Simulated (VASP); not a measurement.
Wanted: the native input for a VASP 6.6.1 run.

| Item | Value |
| --- | --- |
| Task | single point |
| Functional | PBE |
| Potentials or basis | VASP PAW PBE potentials, release 64 (Mg_sv, Sc_sv, C) |
| Cutoff | 600 eV |
| k mesh | 6 × 6 × 6 |
| Occupations | gaussian, width 0.1 eV |
| Spin | no spin polarisation |
| Dipole correction | no |
| Further INCAR settings | ALGO = Normal; EDIFF = 1e-06; NBANDS = 28 |

The structure of MgSc2C2 lies in POSCAR:

```
MgSc2C2
1.0
   -2.1014796240      2.1014796240      5.0460242883
    2.1014796240     -2.1014796240      5.0460242883
    2.1014796240      2.1014796240     -5.0460242883
Mg Sc C
1 2 2
Direct
    0.0000000000      0.0000000000      0.0000000000
    0.7500000000      0.2500000000      0.5000000000
    0.2500000000      0.7500000000      0.5000000000
    0.6698919083      0.6698919083      0.0000000000
    0.3301080917      0.3301080917      0.0000000000
```

The cell was built from a structure type or drawn by symmetry, and may not be a known phase.

One way to write it, as run:

INCAR

```
SYSTEM = MgSc2C2
PREC = Accurate ; ENCUT = 600
EDIFF = 1E-6 ; ISMEAR = 0
SIGMA = 0.1 ; LREAL = .False.
LASPH = .True. ; NELM = 120
ALGO = Normal ; ISIF = 2
LWAVE = .False. ; LCHARG = .False.
GGA = PE ; NBANDS = 28
GGA_COMPAT = .False.
```

KPOINTS

```
Automatic mesh
0
Gamma
  6 6 6
  0 0 0
```

Potentials or basis: VASP PAW PBE potentials, release 64 (Mg_sv, Sc_sv, C).

Launch:

```sh
$ cat potpaw_PBE.64/Mg_sv/POTCAR potpaw_PBE.64/Sc_sv/POTCAR potpaw_PBE.64/C/POTCAR > POTCAR
$ mpirun -np 1 vasp_std > vasp.out
```

Results of the run:

```json
{
  "Pressure": "0.2 GPa",
  "Largest force": "0.043 eV/Å",
  "Band gap on the k mesh": "zero (bands 20 and 21 overlap by 0.57 eV)"
}
```

Caveat: the cutoff is under 1.25 times the usual one of these potentials, so pressure, stress and relaxed cells hold a basis-set (Pulay) error.

It took 110 s on 1 thread of Intel(R) Xeon(R) 6975P-C (Granite Rapids), on a shared host, peak memory 0.37 GiB.

A second look at the settings:

A setting needs another look in the VASP run above. ENCUT = 600 eV leaves little margin over the default cutoff (ENMAX) of the Mg_sv potential. An incomplete basis shows most in the stress, where it acts as a false pressure (Pulay stress), and so also in a relaxed cell. The usual choice for stresses is about 1.3 times the largest ENMAX.

The run was repeated with this line in the INCAR, and nothing else changed:

```
ENCUT = 650
```

|  | first run | second run |
| --- | --- | --- |
| pressure (GPa) | 0.19 | 0.10 |
| largest force on an atom (eV/Å) | 0.043 | 0.042 |

Here the changes are small in absolute terms, which could only be known by checking.

Both runs used VASP 6.6.1, the later one in a build with local bug fixes that don't change this comparison. The second took 137 s on one core of an Intel Xeon 6975P-C, on a shared host.
